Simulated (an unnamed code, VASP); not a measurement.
**AlRh (Al-Rh stack, (100) layers) in two plane-wave programs**

One calculation is typed for both programs; each brings its own data sets. How far apart do they land? Of the first pair: The structure shown is the start of the unnamed-code relaxation below; VASP solves that cell, so the two are compared at the walk's first step.

Method: plane waves, with VASP 6.6.1 beside it; PBEsol, in the unnamed code.

**1. Set-up**

The cell holds 2 atoms: 1 Al and 1 Rh. Its edges and angles: a = 2.687 Å, b = 2.687 Å, c = 27.600 Å, α = 90.0°, β = 90.0°, γ = 90.0°. It derives from AlRh. Vacuum lies along c. The height across the vacuum is the one that the program set for its solve, not the one typed.

**2. The unnamed code: relaxation, PBEsol**

The unnamed code runs on its PAW soft_1 files.

The two programs are compared at the cell with which this relaxation starts, whose forces are those of its first step.

Input file input.yaml:

```yaml
crystal:
  lattice:
    - [2.68701, 0.0, 0.0]
    - [0.0, 2.68701, 0.0]
    - [0.0, 0.0, 12.9]
  atoms:
    - { symbol: Al, position: [0.0, 0.0, 0.42635659] }
    - { symbol: Rh, position: [0.5, 0.5, 0.57364341] }
  periodic: [true, true, false]
kpoints:
  mp_grid: { grid: [8, 8, 1] }
hamiltonian:
  xc: pbesol
  pseudopotentials: { kind: paw, paw: { folder: soft_1 }, xc_functional: pbe }
scf:
  occupations: { method: gaussian, width: 0.1 }
output:
  forces: true
  stress: true
  eigenvalues: true
relax:
  adjacent_minimum: "off"
  f_tol: 0.05
  max_steps: 80
  cell: { stress_2d_tol: 0.02 }
```

On the command line:

```
$ dft run input.yaml --threads 4 --pin off --max-ram 12288MiB --backend cpu --events-out ev --progress --plain --runs-dir out
```

Some long numbers in the logs are rounded to 6 decimals here.

The log of the run:

```text
Warning: crystal.periodic: the lattice vector that does not repeat stood 0.000° off the slab's normal, 12.900 Å along it as the deck builds it. The run solves the slab on a vector along the normal, 27.600 Å long, with every atom where it was (on the deck's vector they left 11.00 Å outside them, and the widest stretch free of ions among them is 1.90 Å). A fractional position that the run reports is one of the run's ce [...]
The last accepted step is kept in <dir> (removed where the run ends without a failure and the disk answers)
crystal.periodic: the lattice vector that does not repeat stood 0.000° off the slab's normal, 12.900 Å along it as the deck builds it. The run solves the slab on a vector along the normal, 27.600 Å long, with every atom where it was (on the deck's vector they left 11.00 Å outside them, and the widest stretch free of ions among them is 1.90 Å). A fractional position that the run reports is one of the run's cell, which [...]
Engine: dft, aarch64-unknown-linux-gnu
Pseudopotentials: kind: paw
Pseudopotential: Al, paw, valence charge 3, recommended cutoff 420 eV (normal), soft_1/Al.paw
Pseudopotential: Rh, paw, valence charge 17, recommended cutoff 420 eV (normal), soft_1/Rh.paw
Functional definition: PBEsol
  exchange = pbesol_x
  correlation = pbesol_c
Crystal: 2 atoms, lattice volume = 199.273 Å³
Basis set: ecut = 420 eV, 3937 PW (Γ), exchange–correlation on 36×36×384 points (8 copies of the dense FFT grid, shifted against one another)
Bands: 14, of which v1, the nominal top of the filled ones, is band 10 counted from 1 (9 counted from 0)
Symmetry: 8 space group operations
Space group: P4mm (ITA 99), of the structure as read, at distance tolerance 5.8e-5 Å
k-points: 15 of 64
Non-local potential: Al, projectors of the file, l = 0: 2, l = 1: 2, l = 2: 1
Non-local potential: Rh, projectors of the file, l = 0: 3, l = 1: 2, l = 2: 2, l = 3: 1
PAW form: soft (Blöchl's): semilocal exchange-correlation on the pseudo side does not see the compensation charge
PAW frozen core: Al, regenerated for the run's functional, and the local potential with it (the file was generated under x = pbe(κ = 0.804, μ = 0.219515), c = pbe(β = 0.066725))
PAW frozen core: Rh, regenerated for the run's functional, and the local potential with it (the file was generated under x = pbe(κ = 0.804, μ = 0.219515), c = pbe(β = 0.066725))
PAW one-centre angular grid: Al, 110 points (default); XC on 64 Gauss nodes
PAW one-centre angular grid: Rh, 590 points (default); XC on 64 Gauss nodes
Initial density: superposition of atomic densities (neutral atoms: chi_scale 0, normalization atom)
Initial wavefunctions: pseudopotential atomic-orbital guess
Functional: x = pbesol(κ = 0.804, μ = 0.123457), c = pbesol(β = 0.046)
SCF iter   1: F=—  HF=-6863.040228 eV  |F-HF|=—  |Δ(HF+E_count)|=         —  Δρ=2.68e-2  dr2=3.08e0  ethr=3.10e-3  ⟨swp⟩=13.9  Hψ=2230  notcnv=0
[...]
SCF iter   5: F=—  HF=-6862.819580 eV  |F-HF|=—  |Δ(HF+E_count)|=   8.33e-7  Δρ=7.01e-6  dr2=3.97e-7  ethr=1.78e-8  ⟨swp⟩=2.7  Hψ=341  notcnv=0
iter 6 did not close the SCF: its close was put off until two iterations running show no level that it waits for move by more than its bar (scf_convergence_deferred on its scf_iter line)
SCF iter   6: F=-6862.819580 eV  HF=-6862.819580 eV  |F-HF|=1.84e-8  |Δ(HF+E_count)|=   1.35e-7  Δρ=3.88e-6  dr2=3.75e-8  ethr=5.48e-10  ⟨swp⟩=12.3  Hψ=1385  notcnv=0
SCF iter   7: F=-6862.819580 eV  HF=-6862.819580 eV  |F-HF|=1.51e-8  |Δ(HF+E_count)|=   2.64e-8  Δρ=6.88e-7  dr2=9.23e-10  ethr=1.88e-10  ⟨swp⟩=4.5  Hψ=920  notcnv=0
SCF 10 converged in 7 iterations: F = -6862.819580 eV  dr2 = 9.23e-10
relax step  10: F+E_penalty+E_count = -6862.81958041 eV  Δ(F+E_penalty+E_count) = -1.168e-3 eV  max|allowed force component| = 1.911e-3 eV/Å  Δτ_max = 0.0115 Å  P = +0.089 N/m  Ω = 249.403 Å³  energy of the carried Pulay correction = -1.061e-4 eV  fix = [c, alpha, beta]  reactions: c +0.000 N/m  (7 SCF iters, dr2 threshold 1.10e-7 eV, accepted)
[...]
relax step  11: F+E_penalty+E_count = -6862.81965897 eV  Δ(F+E_penalty+E_count) = -7.856e-5 eV  max|allowed force component| = 3.311e-3 eV/Å  Δτ_max = 0.0038 Å  P = +0.005 N/m  Ω = 250.374 Å³  energy of the carried Pulay correction = -1.500e-4 eV  fix = [c, alpha, beta]  reactions: c +0.000 N/m  (8 SCF iters, dr2 threshold 1.41e-8 eV, accepted)
[...]
relax step  12: F+E_penalty+E_count = -6862.81979394 eV  Δ(F+E_penalty+E_count) = -1.350e-4 eV  max|allowed force component| = 3.435e-3 eV/Å  Δτ_max = 0.0000 Å  P = +0.003 N/m  Ω = 250.374 Å³  fix = [c, alpha, beta]  reactions: c +0.000 N/m  stress off target by 3.46e-3 N/m on what of the cell is left free  SCF on the basis re-selected at this cell (its energy is not comparable with the rows above)  (11 SCF iters)
basis re-selected at this cell: Δ(F+E_penalty+E_count) = -1.350e-4 eV, ΔP = -0.002 N/m vs the last step (what re-selecting the basis moved, of the pressure what is left beyond the Pulay correction that the steps carried, after the strain that the cell walked since its last selection, with what the two solves' SCF thresholds leave and, on support functions, any second-order correction that the steps lacked; it is no measure of the basis error at this ecutwfc). The dense FFT grid was sized anew with the basis: this SCF ran on 24×24×192 points, the steps before it on 20×20×192, so part of this shift can come from that change (see relax.cell in the input reference). [rest of the remark cut]
SCF converged after 11 iterations
Free energy (F): -6862.819794 eV
Harris-Foulkes:  -6862.819794 eV  (|F-HF|=7.09e-11)
Internal energy: -6862.813044 eV  (E = F + TS)
E sigma→0 (E₀):  -6862.816419 eV
Entropy (-TS):   -0.006750 eV (-3.375 meV/atom)
Fermi energy:    -4.055519 eV
--- Per-component energies (eV) ---
  E_band       = -547.151864
  E_kinetic    = 562.382387
  E_local      = -26926.098659  (includes V_loc(G=0)·N_el)
  E_nonlocal   = 314.351571
  E_hartree    = 13039.232554
  E_xc         = -236.812772
  E_vxc        = -280.277711  (∫ρ·V_xc dr)
  E_paw        = -3998.982440  (= ΣΔE_a)
  E_vpaw       = -295.974688  (= ΣTr[D̂ρ^β])
  E_aug_tail   = 0.000066  (compensation charges beyond the density's cutoff)
  E_ewald      = 10382.818909
  E_core_change = 0.295340  (= ΣΔE_core)
  E_smearing   = -0.006750  (= −TS)
  E_closure    = 0.000000  (closes the sum)
  Σ components = -6862.819794   (vs F -6862.819794, Δ=0.00e0)
--- Forces (eV/Å), atoms counted from 1 ---
  atom   1  Al     0.00000000     0.00000000     0.00343472
  atom   2  Rh    -0.00000000     0.00000000    -0.00343511
  max |Σ_I F_I| component: 3.92e-7 eV/Å
--- 2D stress c σ (N/m, compression-positive) ---
        0.003463      -0.000000      -0.000000
       -0.000000       0.003463       0.000000
       -0.000000       0.000000       0.000000
  P = ½ c Tr σ = 0.0035 N/m
--- Band table (eV; the first three rows and the last of 15) ---
  k-point 0: bands = [... 6 lower, -7.9718, -5.4814, -5.4814, -5.1305, -4.5712, -2.0967 (-2.0968°), -0.6839, 0.2133]
  k-point 1: bands = [... 6 lower, -7.7327, -5.7876, -5.5083, -5.3061, -4.3252, -1.7921 (-1.7922°), -0.4398, 0.4385]
  k-point 2: bands = [... 6 lower, -7.0398, -6.1566, -5.8965, -5.3459, -3.8504, -1.3870 (-1.3870°), -0.1863, 0.4810]
  k-point 14: bands = [... 6 lower, -7.6149, -5.3262, -3.9068, -2.6324, -2.6324, -1.7022, -0.0854, 2.2791]
  ° read free of the cell's end (the report's vacuum.weakly_bound_levels)
--- Relaxed structure (10 steps of the walk, 10 accepted, 2 SCFs on fresh bases) ---
  F+E_penalty+E_count = -6862.81979394 eV   max|allowed force component| = 3.435e-3 eV/Å   (the final SCF, on the basis selected at the relaxed cell)
  cell:  # Å, volume = 250.3739 Å³
    - [3.011896, 0, 0]
    - [0, 3.011896, 0]
    - [0, 0, 27.599999956]
  atoms:
    - { symbol: Al, position: [3.165373452544764e-17, 0, 0.215137] }
    - { symbol: Rh, position: [0.500000, 0.500000, 0.252255] }
```

It took 24 s on 4 threads of Arm Neoverse V1, shared host; peak memory 0.5 GiB.

**3. VASP: single point, PBEsol, start cell, pair 1**

The same cell, functional, mesh and smearing now go to VASP, with its own data sets.

Lines of VASP's logs that name or quote its potential files are left out.

Input file INCAR:

```
SYSTEM = AlRh
PREC = Accurate
ENCUT = 400
EDIFF = 1E-06
NELM = 120
ISMEAR = 0
SIGMA = 0.1
LREAL = .FALSE.
ALGO = Normal
GGA = PS
NBANDS = 15
LASPH = .TRUE.
LORBIT = 11
LWAVE = .FALSE.
LCHARG = .FALSE.
ISIF = 2
LDIPOL = .TRUE.
IDIPOL = 3
DIPOL = 0.5 0.5 0.234
LVHAR = .TRUE.
GGA_COMPAT = .FALSE.
NELMDL = -8
KPAR = 2
```

Input file POSCAR:

```
AlRh
1.0
    2.6870100000      0.0000000000      0.0000000000
    0.0000000000      2.6870100000      0.0000000000
    0.0000000000      0.0000000000     27.6000000000
Al Rh
1 1
Direct
    0.0000000000      0.0000000000      0.1992753623
    0.5000000000      0.5000000000      0.2681159420
```

Input file KPOINTS:

```
Automatic mesh
0
Gamma
8 8 1
0 0 0
```

The projector-augmented-wave data sets are Al and Rh_pv (PBE family, release 64).

On the command line:

```
$ mpirun -np 2 vasp_std
```

The log of the run:

```text
[banner, memory and clock lines left out]
running    2 mpi-ranks, on    1 nodes
 distrk:  each k-point on    1 cores,    2 groups
 distr:  one band on    1 cores,    1 groups

 POSCAR found type information on POSCAR AlRh
 POSCAR found :  2 types and       2 ions
|                                                                             |
|               ----> ADVICE to this user running VASP <----                  |
|                                                                             |
|     You enforced a specific xc type in the INCAR file but a different       |
|     [... a line on the potential file left out ...]
|     I HOPE YOU KNOW WHAT YOU ARE DOING!                                     |
|                                                                             |

 LDA part: xc-table for (Slater+PW92), standard interpolation
 POSCAR, INCAR and KPOINTS ok, starting setup
 FFT: planning ... GRIDC
 FFT: planning ... GRID_SOFT
 FFT: planning ... GRID
 WAVECAR not read
 entering main loop
       N       E                     dE             d eps       ncg     rms          rms(c)
DAV:   1     0.698447585583E+02    0.69845E+02   -0.86355E+03   586   0.727E+02
DAV:   2    -0.906868667078E+01   -0.78913E+02   -0.75196E+02   583   0.189E+02
DAV:   3    -0.118932656981E+02   -0.28246E+01   -0.27216E+01   569   0.338E+01
DAV:   4    -0.119332487385E+02   -0.39983E-01   -0.39972E-01   691   0.456E+00
DAV:   5    -0.119335656141E+02   -0.31688E-03   -0.31687E-03   639   0.319E-01
DAV:   6    -0.119335816363E+02   -0.16022E-04   -0.16023E-04   689   0.535E-02
DAV:   7    -0.119335820802E+02   -0.44390E-06   -0.44363E-06   613   0.620E-03
DAV:   8    -0.119335821138E+02   -0.33644E-07   -0.33673E-07   482   0.150E-03    0.735E+00
DAV:   9    -0.114480570209E+02    0.48553E+00   -0.24461E+00   569   0.142E+01    0.339E+00
DAV:  10    -0.117659033723E+02   -0.31785E+00   -0.63352E+00   548   0.117E+01    0.491E+00
DAV:  11    -0.111440984568E+02    0.62180E+00   -0.12880E+00   569   0.941E+00    0.739E-01
DAV:  12    -0.111427678378E+02    0.13306E-02   -0.50881E-02   478   0.149E+00    0.514E-01
DAV:  13    -0.111372181816E+02    0.55497E-02   -0.79849E-03   513   0.842E-01    0.220E-01
DAV:  14    -0.111358987817E+02    0.13194E-02   -0.14573E-03   565   0.324E-01    0.945E-02
[...]
DAV:  20    -0.111364251172E+02   -0.82216E-04   -0.11659E-05   513   0.170E-02    0.113E-02
DAV:  21    -0.111364832412E+02   -0.58124E-04   -0.11736E-05   512   0.149E-02    0.244E-03
DAV:  22    -0.111365361423E+02   -0.52901E-04   -0.22140E-06   427   0.689E-03    0.339E-03
DAV:  23    -0.111365721954E+02   -0.36053E-04   -0.16069E-06   398   0.494E-03    0.905E-04
DAV:  24    -0.111365918439E+02   -0.19648E-04   -0.10550E-06   433   0.316E-03    0.103E-03
DAV:  25    -0.111365968496E+02   -0.50058E-05   -0.13084E-07   407   0.187E-03    0.368E-04
DAV:  26    -0.111365990952E+02   -0.22456E-05   -0.72183E-08   421   0.103E-03    0.198E-04
DAV:  27    -0.111365996349E+02   -0.53969E-06   -0.15578E-08   428   0.471E-04
   1 F= -.11136600E+02 E0= -.11128021E+02  d E =-.171570E-01
```

Parts of OUTCAR (step 3):

```text
ion  position               nearest neighbor table
   1  0.000  0.000  0.199-   2 2.69   2 2.69   2 2.69   2 2.69
   2  0.500  0.500  0.268-   1 2.69   1 2.69   1 2.69   1 2.69

  LATTYP: Found a simple tetragonal cell.
 ALAT       =     2.6870100000
 C/A-ratio  =    10.2716402246

 Subroutine GETGRP returns: Found  8 space group operations
 (whereof  8 operations were pure point group operations)

The static configuration has the point symmetry C_4v.

 Found     15 irreducible k-points:

   k-points           NKPTS =     15   k-points in BZ     NKDIM =     15   number of bands    NBANDS=     15

   dimension x,y,z NGX =    18 NGY =   18 NGZ =  180
   dimension x,y,z NGXF=    36 NGYF=   36 NGZF=  360

   ENCUT  =  400.0 eV  29.40 Ry    5.42 a.u.   4.38  4.38 45.01*2*pi/ulx,y,z

   NELECT =      18.0000    total number of electrons

 k-points in reciprocal lattice and weights: Automatic mesh
   0.00000000  0.00000000  0.00000000       0.016
   0.12500000  0.00000000  0.00000000       0.062
   0.25000000  0.00000000  0.00000000       0.062
   0.37500000  0.00000000  0.00000000       0.062
   0.50000000  0.00000000  0.00000000       0.031
   0.12500000  0.12500000  0.00000000       0.062
   0.25000000  0.12500000  0.00000000       0.125
   0.37500000  0.12500000  0.00000000       0.125
   0.50000000  0.12500000  0.00000000       0.062
[...]
0.50000000  0.37500000  0.00000000       0.062
   0.50000000  0.50000000  0.00000000       0.016

 dipolmoment           0.000000      0.000000      0.010850 electrons x Angstroem

 average (electrostatic) potential at core
       1 -82.6530       2 -84.1951

 E-fermi :  -2.7076

 k-point     1 :       0.0000    0.0000    0.0000
  band No.  band energies     occupation
    ...
      5      -7.3459      2.00000
      6      -6.6476      2.00000
      7      -4.3627      2.00000
      8      -3.0662      2.00000
      9      -3.0662      2.00000
     10      -2.2803      0.00000
     11      -2.1316      0.00000
     12       1.4817      0.00000
     13       2.1357      0.00000
     14       2.4145      0.00000
    ...

 k-point     2 :       0.1250    0.0000    0.0000
  band No.  band energies     occupation
    ...
      5      -7.0217      2.00000
      6      -6.3688      2.00000
      7      -4.1986      2.00000
      8      -3.8410      2.00000
      9      -3.0239      1.99999
     10      -2.4058      0.00002
     11      -1.5212      0.00000
     12       1.8080      0.00000
     13       2.4566      0.00000
     14       2.7514      0.00000
    ...

 k-point     3 :       0.2500    0.0000    0.0000
  band No.  band energies     occupation
    ...
      6      -5.4758      2.00000
      7      -4.5967      2.00000
      8      -3.7452      2.00000
      9      -3.0547      2.00000
     10      -2.8717      1.97972
     11      -0.5810      0.00000
     12       1.4252      0.00000
     13       2.7632      0.00000
     14       3.4214      0.00000
     15       3.7539      0.00000

  Total       -1.8378355     -1.8378355     -2.7662927      0.0000000     -0.0000000      0.0000000
  in kB      -14.7764314    -14.7764314    -22.2413463      0.0000000     -0.0000000      0.0000000
  external PRESSURE =     -17.2647364 kB  Pullay stress =       0.0000000 kB

  energy-cutoff  :      400.00
  volume of cell :      199.27
      direct lattice vectors                 reciprocal lattice vectors
     2.687010000  0.000000000  0.000000000     0.372160878  0.000000000  0.000000000
     0.000000000  2.687010000  0.000000000     0.000000000  0.372160878  0.000000000
     0.000000000  0.000000000 27.600000000     0.000000000  0.000000000  0.036231884

 POSITION                                       TOTAL-FORCE (eV/Angst)
 -----------------------------------------------------------------------------------
      0.00000      0.00000      5.50000         0.000000     -0.000000      1.395317
      1.34350      1.34350      7.40000         0.000000      0.000000     -1.395317
 -----------------------------------------------------------------------------------
    total drift:                                0.000000      0.000000      0.000041

  FREE ENERGIE OF THE ION-ELECTRON SYSTEM (eV)
  ---------------------------------------------------
  free  energy   TOTEN  =       -11.1365996349 eV

  energy  without entropy=      -11.1194426202  energy(sigma->0) =      -11.12802113

 vacuum level on the upper side and lower side of the slab         2.317         2.046

 total charge
# of ion       s       p       d       tot
------------------------------------------
    1        0.446   0.326   0.000   0.772
    2        0.360   6.159   7.233  13.753
--------------------------------------------------
tot          0.806   6.485   7.233  14.524

[... 3 further parts left out ...]
```

The run ends at a pressure of -1.73 GPa, with forces up to 1.4 eV/Å.

**4. Comparison**

Known differences besides the potentials themselves: the unnamed code cuts the interaction across the vacuum, VASP repeats the sheet with a dipole correction (LDIPOL); the data sets hold 20 valence electrons in the unnamed code (on its PAW soft_1 files) and 18 in VASP; the cutoff is 420 eV in the unnamed code and 400 eV in VASP; the unnamed code makes its cores anew for this functional, VASP keeps those of its PBE data sets. Total energies have different zeros and are not compared.

Forces (eV/Å; atoms numbered as in POSCAR):

| atom | unnamed code x, y, z | VASP x, y, z |
| --- | --- | --- |
| Al1 | 0.000, 0.000, 1.404 | 0.000, 0.000, 1.395 |
| Rh2 | 0.000, 0.000, -1.404 | 0.000, 0.000, -1.395 |

The forces differ by 5.2 meV/Å r.m.s., which is 0.7 % of the r.m.s. force of 0.806 eV/Å (both taken over all components). Where the cell holds vacuum, a pressure given here is an average over it and none of the material.

**5. The unnamed code: relaxation, PBEsol**

This run makes the geometry at which the two programs are then compared.

The structure compared here is the end of the unnamed-code relaxation.

This is the run of step 2 again, met here at its other cell.

[end of part 1 of 2]

[Lines on the potential files, build, host, timing and source positions are cut from VASP's logs without a mark.]

[Logs are printed without paths, hosts, clocks, repeated set-up lines and the standing remarks that a program may print on its own settings, such as how far it seeks lower states.]

[Hosts, paths, dates, database ids (printed as entryN), source tags and the programs' standing remarks are cut or masked in the printed files.]
